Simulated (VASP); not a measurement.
NaF: single point with r2SCAN

The system is NaF.

```xyz
2
Lattice="2.7365 0.0000 0.0000 0.0000 2.7365 0.0000 0.0000 0.0000 2.7365" Properties=species:S:1:pos:R:3 pbc="T T T"
Na    0.0000    0.0000    0.0000
F     1.3682    1.3682    1.3682
```

| Quantity | Value |
| --- | --- |
| Program | VASP 6.6.1 |
| Task | single point |
| Functional | r2SCAN |
| Potentials or basis | VASP PAW PBE potentials, release 64 (Na_sv, F) |
| Cutoff | 660 eV |
| k mesh | 8 × 8 × 8 |
| Occupations | gaussian, width 0.01 eV |
| Spin | no spin polarisation |
| Dipole correction | no |
| Further INCAR settings | ALGO = Normal; EDIFF = 1e-06; NBANDS = 15 |

- Band gap on the k mesh: 7.50 eV (least direct gap 7.86 eV)

Levels at points of the mesh, in eV from the valence-band top:
```
           k point  band 6  band 7  band 8  band 9  band 10  band 11
(0.00, 0.00, 0.00)   -0.37   -0.37   -0.37    7.50    17.11    17.11
(0.50, 0.00, 0.00)   -2.85   -0.23   -0.23   12.41    13.62    21.57
(0.50, 0.50, 0.00)   -2.05   -2.05    0.00   13.48    17.15    17.15
(0.50, 0.50, 0.50)   -1.84   -1.84   -1.84   15.97    15.97    15.97
```

Wall time 32 s on 1 thread of AMD EPYC 7R13 Processor (Zen 3), on a shared host, peak memory 0.11 GiB.

 A k mesh can miss the band edges.

Refining the calculation:

There is a fault in the input of the VASP run above. ENCUT = 660 eV leaves little margin over the default cutoff (ENMAX) of the Na_sv potential. An incomplete basis shows most in the stress, where it acts as a false pressure (Pulay stress), and so also in a relaxed cell. The usual choice for stresses is about 1.3 times the largest ENMAX.

So the calculation was run again with this line in the INCAR, and nothing else changed:

```
ENCUT = 840
```

|  | first run | second run |
| --- | --- | --- |
| pressure (GPa) | -0.81 | 4.10 |
| gap on the k mesh (eV) | 7.50 | 7.50 |

With the change the pressure rises by 4.91 GPa. As far as this setting goes, the second run's values are the better ones. The other settings and the input cell are as before, and weren't tested.

Both runs used VASP 6.6.1, the later one in a build with local bug fixes that don't change this comparison. The second took 31 s on one core of an Intel Xeon 6975P-C, on a shared host.

Launch command:

```sh
cat potpaw_PBE.64/Na_sv/POTCAR potpaw_PBE.64/F/POTCAR > POTCAR
cp INCAR.step1 INCAR
mpirun -np 1 vasp_std > vasp.out
cp INCAR.step2 INCAR
mpirun -np 1 vasp_std > vasp.out
```
